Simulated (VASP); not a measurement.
# MgI2 in VASP: notebook

MgI2 is run at these levels: LDA; tasks: single point, relaxation of cell and atoms.

Everything below comes from runs of VASP 6.6.1. Logs are shortened: lines on timing, memory, paths and dates and some standing lists are left out, and cuts for length are marked.

## Step 1: The cell of the first run

The cell holds a slab with vacuum, 3 atoms: a = 4.072 Å, b = 4.072 Å, c = 30.680 Å, α = 90.00°, β = 90.00°, γ = 120.00°.

## Step 2: Single point, LDA

INCAR reads:

```
SYSTEM = MgI2
ALGO = Normal
DIPOL = 0.5 0.5 0.317
EDIFF = 1E-6
ENCUT = 520
IDIPOL = 3
ISIF = 2
ISMEAR = -1
LASPH = .True.
LCHARG = .True.
LDIPOL = .True.
LELF = .True.
LREAL = .False.
LVACPOTAV = .True.
LVHAR = .True.
LWAVE = .False.
NBANDS = 15
NELM = 100
PREC = Accurate
SIGMA = 0.05
```

KPOINTS reads:

```
k-points
0
Gamma
  6 6 1
  0 0 0
```

POSCAR reads:

```
MgI2
1.0
    4.0716927156      0.0000000000      0.0000000000
   -2.0358463578      3.5261893281      0.0000000000
    0.0000000000      0.0000000000     30.6800002912
I Mg
2 1
Direct
    0.0000000000      0.0000000000      0.3707976208
    0.6666666667      0.3333333333      0.2628399220
    0.3333333333      0.6666666667      0.3168187714
```

Potentials or basis: VASP PAW LDA potentials, release 64 (I, Mg).

Started as:

```sh
$ cat potpaw_LDA.64/I/POTCAR potpaw_LDA.64/Mg/POTCAR > POTCAR
$ mpirun -np 1 vasp_std > vasp.out
```

OUTCAR:

```text
SYSTEM = MgI2
   EDIFF = 1E-6
   ENCUT = 520
   ISIF = 2
   ISMEAR = -1
   LASPH = .True.
   LREAL = .False.
   NELM = 100
   PREC = Accurate

 ion  position               nearest neighbor table
   1  0.000  0.000  0.371-   3 2.88   3 2.88   3 2.88
   2  0.667  0.333  0.263-   3 2.88   3 2.88   3 2.88
   3  0.333  0.667  0.317-   2 2.88   1 2.88   2 2.88   1 2.88   1 2.88   2 2.88

  LATTYP: Found a hexagonal cell.
 ALAT       =     4.0716927156
 C/A-ratio  =     7.5349498192

  Lattice vectors:

 A1 = (   4.0716927156,   0.0000000000,   0.0000000000)
 A2 = (  -2.0358463578,   3.5261893281,   0.0000000000)
 A3 = (   0.0000000000,   0.0000000000,  30.6800002912)

Analysis of symmetry for initial positions (statically):
=====================================================================
 Subroutine PRICEL returns:
 Original cell was already a primitive cell.

 Routine SETGRP: Setting up the symmetry group for a
 hexagonal supercell.

 Subroutine GETGRP returns: Found 12 space group operations
 (whereof  6 operations were pure point group operations)
 out of a pool of 24 trial point group operations.

The static configuration has the point symmetry C_3v.
 The point group associated with its full space group is D_3d.

Analysis of symmetry for dynamics (positions and initial velocities):
=====================================================================
 Subroutine PRICEL returns:
 Original cell was already a primitive cell.

 Routine SETGRP: Setting up the symmetry group for a
 hexagonal supercell.

 Subroutine GETGRP returns: Found 12 space group operations
 (whereof  6 operations were pure point group operations)
 out of a pool of 24 trial point group operations.

The dynamic configuration has the point symmetry C_3v.
 The point group associated with its full space group is D_3d.

 Subroutine INISYM returns: Found 12 space group operations
 (whereof  6 operations are pure point group operations),
 and found     1 'primitive' translations

----------------------------------------------------------------------------------------

                                     Primitive cell

  volume of cell :     440.4899

  direct lattice vectors                    reciprocal lattice vectors
     4.071692716  0.000000000  0.000000000     0.245598101  0.141796130  0.000000000
    -2.035846358  3.526189328  0.000000000     0.000000000  0.283592260  0.000000000
     0.000000000  0.000000000 30.680000291     0.000000000  0.000000000  0.032594524

  length of vectors
     4.071692716  4.071692716 30.680000291     0.283592260  0.283592260  0.032594524

  position of ions in fractional coordinates (direct lattice)
     0.000000000  0.000000000  0.370797621
     0.666666667  0.333333333  0.262839922
     0.333333333  0.666666667  0.316818771

  ion indices of the primitive-cell ions
   primitive index   ion index
                 1           1
                 2           2
                 3           3

----------------------------------------------------------------------------------------

 KPOINTS: k-points

Automatic generation of k-mesh.
 Grid dimensions read from file:
 generate k-points for:    6    6    1

 Generating k-lattice:

  Cartesian coordinates                     Fractional coordinates (reciprocal lattice)
     0.040933017  0.023632688  0.000000000     0.166666667  0.000000000  0.000000000
     0.000000000  0.047265377  0.000000000     0.000000000  0.166666667  0.000000000
     0.000000000  0.000000000  0.032594524     0.000000000  0.000000000  1.000000000

  Length of vectors
     0.047265377  0.047265377  0.032594524

  Shift w.r.t. Gamma in fractional coordinates (k-lattice)
     0.000000000  0.000000000  0.000000000

 Subroutine IBZKPT returns following result:
 ===========================================

 Found      7 irreducible k-points:

 Following reciprocal coordinates:
            Coordinates               Weight
  0.000000  0.000000  0.000000      1.000000
  0.166667  0.000000  0.000000      6.000000
  0.333333  0.000000  0.000000      6.000000
  0.500000  0.000000  0.000000      3.000000
  0.166667  0.166667  0.000000      6.000000
  0.333333  0.166667  0.000000     12.000000
  0.333333  0.333333  0.000000      2.000000
   k-points           NKPTS =      7   k-points in BZ     NKDIM =      7   number of bands    NBANDS=     15
   number of dos      NEDOS =    301   number of ions     NIONS =      3
   total plane-waves  NPLWV = 216000
   dimension x,y,z NGX =    30 NGY =   30 NGZ =  240
   dimension x,y,z NGXF=    60 NGYF=   60 NGZF=  480
   ions per type =               2   1
   NGX,Y,Z   is equivalent  to a cutoff of  12.25, 12.25, 13.00 a.u.
   NGXF,Y,Z  is equivalent  to a cutoff of  24.50, 24.50, 26.01 a.u.
 SYSTEM =  MgI2
   PREC   = accura    normal or accurate (medium, high low for compatibility)
   ISTART =      0    job   : 0-new  1-cont  2-samecut
   ICHARG =      2    charge: 1-file 2-atom 10-const
   ISPIN  =      1    spin polarized calculation?
   LNONCOLLINEAR =      F non collinear calculations
   LSORBIT =      F    spin-orbit coupling
   LASPH  =      T    aspherical Exc in radial PAW
   ENCUT  =  520.0 eV  38.22 Ry    6.18 a.u.   7.57  7.57 57.04*2*pi/ulx,y,z
   NELM   =    100;   NELMIN=  2; NELMDL= -5     # of ELM steps
   EDIFF  = 0.1E-05   stopping-criterion for ELM
   LREAL  =      F    real-space projection
   EDIFFG = 0.1E-04   stopping-criterion for IOM
   NSW    =      0    number of steps for IOM
   IBRION =     -1    ionic relax: 0-MD 1-quasi-New 2-CG
   NFREE  =      0    steps in history (QN), initial steepest desc. (CG)
   ISIF   =      2    stress and relaxation
   ISYM   =      2    0-nonsym 1-usesym 2-fastsym
   POTIM  = 0.5000    time-step for ionic-motion
   TEBEG  =    0.0;   TEEND  =   0.0 temperature during run
   PSTRESS=    0.0 pullay stress
   NELECT =      16.0000    total number of electrons
   NUPDOWN=      -1.0000    fix difference up-down
   EMIN   =  10.00;   EMAX   =-10.00  energy-range for DOS
   EFERMI =   0.00;   METHOD = LEGACY
   ISMEAR =    -1;   SIGMA  =   0.05  broadening in eV -4-tet -1-fermi 0-gaus
   EFERMI_NEDOS =   21; number of points for ismear=-14 and -15
   IALGO  =     38    algorithm
   IMIX   =      4    mixing-type and parameters
     AMIX     =   0.40;   BMIX     =  1.00
     AMIX_MAG =   1.60;   BMIX_MAG =  1.00
  volume/ion in A,a.u.               =     146.83       990.86
  Fermi-wavevector in a.u.,A,eV,Ry     =   0.542171  1.024554  3.999422  0.293949
  Thomas-Fermi vector in A             =   1.570081
   LORBIT       =      0    0 simple, 1 ext, 2 COOP (PROOUT), +10 PAW based schemes
   GGA     = CA    functional components
   LHFCALC =     F    Hartree Fock is set to
   AEXX    =    0.0000 exact exchange contribution
   IVDW    =     0    specifies the selected vdW correction
   LEPSILON=     F    determine dielectric tensor
   LRPA    =     F    only Hartree local field effects (RPA)
 non-spin polarized calculation
  energy-cutoff  :      520.00
  volume of cell :      440.49
 maximum number of plane-waves:     11937
   NGX = 15   NGY = 15   NGZ =115

 dipolmoment           0.000000      0.000000     -0.000000 electrons x Angstroem

 number of electron      15.9999998 magnetization

 dipolmoment           0.000000      0.000000      0.000001 electrons x Angstroem

 Free energy of the ion-electron system (eV)
  ---------------------------------------------------
  ext. energy  EPLUGINS =         0.00000000
  ---------------------------------------------------
  free energy    TOTEN  =        -8.99065628 eV

  energy without entropy =       -8.99065628  energy(sigma->0) =       -8.99065628

 E-fermi :  -3.3832     XC(G=0):  -2.2543

 val. band max:       -4.4784152791   @ k =   0.0000   0.0000   0.0000
 cond. band min:      -0.9711843865   @ k =   0.5000   0.0000   0.0000
 fundamental gap:      3.5072308926
 Fermi energy:        -3.3831810839

 k-point     1 :       0.0000    0.0000    0.0000
  band No.  band energies     occupation
      1     -16.6517      2.00000
      2     -16.0655      2.00000
      3      -7.7573      2.00000
      4      -5.3102      2.00000
      5      -4.7796      2.00000
      6      -4.7796      2.00000
      7      -4.4784      2.00000
      8      -4.4784      2.00000
      9      -0.4220      0.00000
     10       0.3253      0.00000
     11       1.5800      0.00000
     12       1.6156      0.00000
     13       2.0630      0.00000
     14       2.2124      0.00000
     15       2.2124      0.00000

 k-point     2 :       0.1667    0.0000    0.0000
  band No.  band energies     occupation
      1     -16.4981      2.00000
      2     -15.9687      2.00000
      3      -7.6275      2.00000
      4      -5.9593      2.00000
      5      -5.3807      2.00000
      6      -5.1344      2.00000
      7      -5.1036      2.00000
      8      -4.5819      2.00000
      9       0.2837      0.00000
     10       0.8995      0.00000
     11       1.6116      0.00000
     12       1.7064      0.00000
     13       2.2943      0.00000
     14       2.4345      0.00000
     15       2.6521      0.00000
[... 59 lines left out ...]
      3      -8.0287      2.00000
      4      -7.4201      2.00000
      5      -6.4793      2.00000
      6      -6.0594      2.00000
      7      -5.4998      2.00000
      8      -5.1464      2.00000
      9      -0.2295      0.00000
     10       1.4269      0.00000
     11       1.8477      0.00000
     12       2.1066      0.00000
     13       2.6165      0.00000
     14       3.5314      0.00000
     15       4.0969      0.00000

 k-point     7 :       0.3333    0.3333    0.0000
  band No.  band energies     occupation
      1     -15.7261      2.00000
      2     -15.7261      2.00000
      3      -7.8822      2.00000
      4      -7.1791      2.00000
      5      -7.1791      2.00000
      6      -6.6524      2.00000
      7      -5.3793      2.00000
      8      -5.3793      2.00000
      9      -0.1101      0.00000
     10       1.8351      0.00000
     11       1.8351      0.00000
     12       3.4899      0.00000
     13       3.5277      0.00000
     14       3.8897      0.00000
     15       3.8897      0.00000

------------------------ aborting loop because EDIFF is reached ----------------------------------------

  FORCE on cell =-STRESS in cart. coord.  units (eV):
  Direction    XX          YY          ZZ          XY          YZ          ZX
  --------------------------------------------------------------------------------------
  -------------------------------------------------------------------------------------
  Total       -0.0722526     -0.0722526     -0.0427524      0.0000000      0.0000000      0.0000000
  in kB       -0.2628017     -0.2628017     -0.1555017      0.0000000      0.0000000      0.0000000
  external PRESSURE =      -0.2270350 kB  Pullay stress =       0.0000000 kB

 VOLUME and BASIS-vectors are now :
 -----------------------------------------------------------------------------
  energy-cutoff  :      520.00
  volume of cell :      440.49
      direct lattice vectors                 reciprocal lattice vectors
     4.071692716  0.000000000  0.000000000     0.245598101  0.141796130  0.000000000
    -2.035846358  3.526189328  0.000000000     0.000000000  0.283592260  0.000000000
     0.000000000  0.000000000 30.680000291     0.000000000  0.000000000  0.032594524

 POSITION                                       TOTAL-FORCE (eV/Angst)
 -----------------------------------------------------------------------------------
      0.00000      0.00000     11.37607         0.000000     -0.000000     -0.012086
      2.03585      1.17540      8.06393        -0.000000      0.000000      0.012086
     -0.00000      2.35079      9.72000        -0.000000      0.000000     -0.000000
 -----------------------------------------------------------------------------------
    total drift:                               -0.000000      0.000000      0.000016

  FREE ENERGIE OF THE ION-ELECTRON SYSTEM (eV)
  ---------------------------------------------------
  free  energy   TOTEN  =        -8.9906562826 eV

  energy  without entropy=       -8.9906562825  energy(sigma->0) =       -8.99065628

 vacuum level on the upper side and lower side of the slab         2.005         2.005
```

Run time: 50 s. Hardware: 1 thread of Intel Xeon 6975P-C (Granite Rapids), shared host; peak memory 0.38 GiB.

Results:

| Property | Result |
| --- | --- |
| Free energy | -8.9907 eV |
| Largest force | 0.012 eV/Å |
| Band gap on the k mesh | 3.51 eV, indirect (least direct gap 4.03 eV) |

Forces on the atoms (eV/Å):
```
I    0.000  0.000 -0.012
I    0.000  0.000  0.012
Mg   0.000  0.000  0.000
```

Caveat: spin-orbit coupling is left out, which moves the levels of the heavy elements.

## Step 3: Relaxation of cell and atoms, LDA

This run uses another cell than the first one, of 96.18 Å³/atom, 0.655 times its volume.

INCAR reads:

```
SYSTEM = MgI2
PREC = Accurate ; ENCUT = 600
EDIFF = 1E-6 ; ISMEAR = -1
SIGMA = 0.05 ; LREAL = .False.
LASPH = .True. ; NELM = 60
ALGO = Normal ; ISIF = 3
LWAVE = .False. ; LCHARG = .False.
LDIPOL = .True. ; IDIPOL = 3
DIPOL = 0.5 0.5 0.500 ; IBRION = 2
NSW = 70 ; EDIFFG = -0.02
```

KPOINTS reads:

```
Automatic mesh
0
Gamma
  6 6 1
  0 0 0
```

POSCAR reads:

```
MgI2
1.0
    4.1400000000      0.0000000000      0.0000000000
   -2.0700000000      3.5853451700      0.0000000000
    0.0000000000      0.0000000000     19.4400000000
I Mg
2 1
Direct
    0.0000000000      0.0000000000      0.5884773700
    0.6666666700      0.3333333300      0.4115226300
    0.3333333300      0.6666666700      0.5000000000
```

Potentials or basis: VASP PAW LDA potentials, release 64 (I, Mg).

Started as:

```sh
$ cat potpaw_LDA.64/I/POTCAR potpaw_LDA.64/Mg/POTCAR > POTCAR
$ mpirun -np 1 vasp_std > vasp.out
```

OUTCAR:

```text
SYSTEM = MgI2
   PREC = Accurate
   ENCUT = 600
   EDIFF = 1E-6
   ISMEAR = -1
   LREAL = .False.
   LASPH = .True.
   NELM = 60
   ISIF = 3
   IBRION = 2
   NSW = 70
   EDIFFG = -0.02

 ion  position               nearest neighbor table
   1  0.000  0.000  0.588-   3 2.94   3 2.94   3 2.94
   2  0.667  0.333  0.412-   3 2.94   3 2.94   3 2.94
   3  0.333  0.667  0.500-   2 2.94   1 2.94   2 2.94   1 2.94   1 2.94   2 2.94

  LATTYP: Found a hexagonal cell.
 ALAT       =     4.1400000000
 C/A-ratio  =     4.6956521739

  Lattice vectors:

 A1 = (   4.1400000000,   0.0000000000,   0.0000000000)
 A2 = (  -2.0700000000,   3.5853451700,   0.0000000000)
 A3 = (   0.0000000000,   0.0000000000,  19.4400000000)

Analysis of symmetry for initial positions (statically):
=====================================================================
 Subroutine PRICEL returns:
 Original cell was already a primitive cell.

 Routine SETGRP: Setting up the symmetry group for a
 hexagonal supercell.

 Subroutine GETGRP returns: Found 12 space group operations
[... 164 lines left out ...]
  external PRESSURE =      -7.5000690 kB  Pullay stress =       0.0000000 kB
[... 65 lines left out ...]
 number of electron      15.9999999 magnetization

 dipolmoment           0.000000     -0.000000     -0.000000 electrons x Angstroem

 Free energy of the ion-electron system (eV)
  ---------------------------------------------------
  ext. energy  EPLUGINS =         0.00000000
  ---------------------------------------------------
  free energy    TOTEN  =        -8.99059146 eV

  energy without entropy =       -8.99059146  energy(sigma->0) =       -8.99059146

 E-fermi :  -2.0911     XC(G=0):  -3.6157

 val. band max:       -3.2014901824   @ k =   0.0000   0.0000   0.0000
 cond. band min:       0.2936358695   @ k =   0.5000   0.0000   0.0000
 fundamental gap:      3.4951260519
 Fermi energy:        -2.0910854390

 k-point     1 :       0.0000    0.0000    0.0000
  band No.  band energies     occupation
      1     -15.4108      2.00000
      2     -14.8273      2.00000
      3      -6.5265      2.00000
      4      -4.0781      2.00000
      5      -3.5002      2.00000
      6      -3.5002      2.00000
      7      -3.2015      2.00000
      8      -3.2015      2.00000
      9       0.8599      0.00000
     10       1.6103      0.00000
     11       2.8184      0.00000
     12       2.8591      0.00000
[... 78 lines left out ...]
      1     -14.4713      2.00000
      2     -14.4713      2.00000
      3      -6.6332      2.00000
      4      -5.9337      2.00000
      5      -5.9337      2.00000
      6      -5.4161      2.00000
      7      -4.1371      2.00000
      8      -4.1371      2.00000
      9       1.1410      0.00000
     10       3.0683      0.00000
     11       3.0683      0.00000
     12       4.7299      0.00000

------------------------ aborting loop because EDIFF is reached ----------------------------------------

 vacuum level on the upper side and lower side of the slab       (xc-potential included)        -0.007        -0.007

  FORCE on cell =-STRESS in cart. coord.  units (eV):
  Direction    XX          YY          ZZ          XY          YZ          ZX
  --------------------------------------------------------------------------------------
  -------------------------------------------------------------------------------------
  Total        0.0472363      0.0472363     -0.0418564     -0.0000000      0.0000000      0.0000000
  in kB        0.2792577      0.2792577     -0.2474524     -0.0000000      0.0000000      0.0000000
  external PRESSURE =       0.1036877 kB  Pullay stress =       0.0000000 kB
[... 18 lines left out ...]
  FREE ENERGIE OF THE ION-ELECTRON SYSTEM (eV)
  ---------------------------------------------------
  free  energy   TOTEN  =        -8.9905914565 eV

  energy  without entropy=       -8.9905914564  energy(sigma->0) =       -8.99059146

 reached required accuracy - stopping structural energy minimisation

 vacuum level on the upper side and lower side of the slab         3.249         3.249
```

CONTCAR:

```text
MgI2
   1.00000000000000
     4.0588695544869893   -0.0000000000000000    0.0000000000000000
    -2.0294347772434946    3.5150841432634210    0.0000000000000000
     0.0000000000000000    0.0000000000000000   18.9950345878069342
  I               Mg
     2     1
Direct
     0.0000000000000000    1.0000000000000000    0.5874537229136021
     0.6666666699999979    0.3333333300000021    0.4125462770863979
     0.3333333300000021    0.6666666699999979    0.5000000000000000

  0.00000000E+00  0.00000000E+00  0.00000000E+00
  0.00000000E+00  0.00000000E+00  0.00000000E+00
  0.00000000E+00  0.00000000E+00  0.00000000E+00
```

Wall time 54 s (1 thread of Intel Xeon 6975P-C (Granite Rapids), shared host); peak memory 0.37 GiB.

What came out:

```
Free energy                            : -8.9906 eV
Relaxed cell                           : a = 4.059 Å, b = 4.059 Å, c = 18.995 Å, α = 90.00°, β = 90.00°, γ = 120.00°
Space group after relaxing (to 0.05 Å) : P-3m1 (No. 164)
Energy gained by relaxing              : 17.6 meV/atom
Ionic steps                            : 3
Largest force after relaxing           : 0.015 eV/Å
Band gap on the k mesh                 : 3.50 eV, indirect (least direct gap 4.04 eV)
```

Forces on the atoms (eV/Å):
```
I    0.000  0.000 -0.015
I    0.000  0.000  0.015
Mg   0.000  0.000  0.000
```

The path:
| step | energy change (eV) | largest force (eV/Å) | pressure (GPa) | volume (Å³) |
| --- | --- | --- | --- | --- |
| 1 | 0.0000 | 0.4335 | -0.75 | 288.55 |
| 2 | -0.0525 | 0.0091 | 0.05 | 270.16 |
| 3 | -0.0527 | 0.0148 | 0.01 | 271.01 |

Final structure:
```yaml
crystal:
  lattice:
    - [4.05887, 0.00000, 0.00000]
    - [-2.02943, 3.51508, 0.00000]
    - [0.00000, 0.00000, 18.99503]
  atoms:
    - { symbol: I, position: [0.00000, 0.00000, 0.58745] }
    - { symbol: I, position: [0.66667, 0.33333, 0.41255] }
    - { symbol: Mg, position: [0.33333, 0.66667, 0.50000] }
```

Caveat: spin-orbit coupling is left out, which moves the levels of the heavy elements.

Follow-up:

There is a fault in the input of one of the VASP runs behind these results (MgI2, LDA, 6×6×1 mesh). ISIF = 3 relaxes the whole cell, including the vector across the vacuum. That length has no physical value to relax to, so the relaxed volume means nothing, and if the vacuum shrinks the periodic images begin to interact. Only the in-plane vectors should relax.

So the calculation was run again with this line in the INCAR, all else as before:

```
LATTICE_CONSTRAINTS = .TRUE. .TRUE. .FALSE.
```

|  | first run | second run |
| --- | --- | --- |
| length of the vector across the vacuum (Å) | 18.995 | 19.440 |
| relaxed length of the first cell vector (Å) | 4.059 | 4.065 |
| relaxed length of the second cell vector (Å) | 4.059 | 4.065 |
| gap on the k mesh (eV) | 3.50 | 3.51 |

The first run's third vector and volume are artefacts of the relaxation. The in-plane vectors differ by up to 0.006 Å between the runs.

Both runs used VASP 6.6.1, the later one in a build with local bug fixes that don't change this comparison. The second took 97 s on one core of an Intel Xeon 6975P-C, on a shared host.
